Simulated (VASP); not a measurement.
Set up this calculation in VASP 6.6.1, as the native input.

```yaml
Task: relaxation of cell and atoms
Functional: PBE
Potentials_or_basis: VASP PAW PBE potentials, release 64 (Mg, I)
Cutoff: 600 eV
k_mesh: 12 × 12 × 1
Occupations: fermi-dirac, width 0.02 eV
Spin: no spin polarisation
Dipole_correction: yes
Further_INCAR_settings: ALGO = Normal; EDIFF = 1e-07; IBRION = 2; EDIFFG = -0.005; NSW = 80; ISIF = 3
```

The structure of MgI2 lies in POSCAR:

```
MgI2
1.0
    3.6398136500      0.0000000000      0.0000000000
   -1.8199068250      3.1521710859      0.0000000000
    0.0000000000      0.0000000000     18.0000000000
Mg I
1 2
Direct
    0.3333333333      0.6666666667      0.5000000000
    0.6666666667      0.3333333333      0.5987176056
    0.6666666667      0.3333333333      0.4012823944
```

These files were run (other wordings do the same):

INCAR

```
ALGO = Normal
DIPOL = 0.5 0.5 0.500
EDIFF = 1E-7
EDIFFG = -0.005
ENCUT = 600
GGA = PE
IBRION = 2
IDIPOL = 3
ISIF = 3
ISMEAR = -1
LASPH = T
LCHARG = F
LDIPOL = T
LREAL = F
LWAVE = F
NELM = 80
NSW = 80
PREC = Accurate
SIGMA = 0.02
```

KPOINTS

```
k-points
0
Gamma
  12 12 1
```

Potentials or basis: VASP PAW PBE potentials, release 64 (Mg, I).

Launch:

```console
$ cat potpaw_PBE.64/Mg/POTCAR potpaw_PBE.64/I/POTCAR > POTCAR
$ mpirun -np 1 vasp_std > vasp.out
```

Results of the run:

- Relaxed cell: a = 4.099 Å, b = 4.099 Å, c = 18.440 Å, α = 90.00°, β = 90.00°, γ = 120.00°
- Space group after relaxing (to 0.1 Å): P-6m2 (No. 187)
- Energy gained by relaxing: 316.1 meV/atom
- Ionic steps: 8
- Band gap on the k mesh: 2.96 eV (least direct gap 3.02 eV)

Caveat: the relaxation moved the vacuum too, so the length across it says nothing of the material; spin-orbit coupling is left out, which moves the levels of the heavy elements.

Wall time 6 min on 1 thread of Oxide Virtual Turin-like Processor (shared host), peak memory 0.38 GiB.

A second look at the settings:

There is a fault in the input of the VASP run above. ISIF = 3 relaxes the whole cell, including the vector across the vacuum. That length has no physical value to relax to, so the relaxed volume means nothing, and if the vacuum shrinks the periodic images begin to interact. Only the in-plane vectors should relax.

So the calculation was run again with this line in the INCAR, all else as before:

```
LATTICE_CONSTRAINTS = .TRUE. .TRUE. .FALSE.
```

|  | first run | second run |
| --- | --- | --- |
| length of the vector across the vacuum (Å) | 18.440 | 18.000 |
| relaxed length of the first cell vector (Å) | 4.099 | 4.099 |
| relaxed length of the second cell vector (Å) | 4.099 | 4.099 |
| gap on the k mesh (eV) | 2.96 | 2.96 |

The first run's third vector and volume are artefacts of the relaxation. The in-plane vectors agree to 0.002 Å, so those stand.

Both runs used VASP 6.6.1, the later one in a build with local bug fixes that don't change this comparison. The second took 5.7 min on one core of an Intel Xeon 6975P-C, on a shared host.
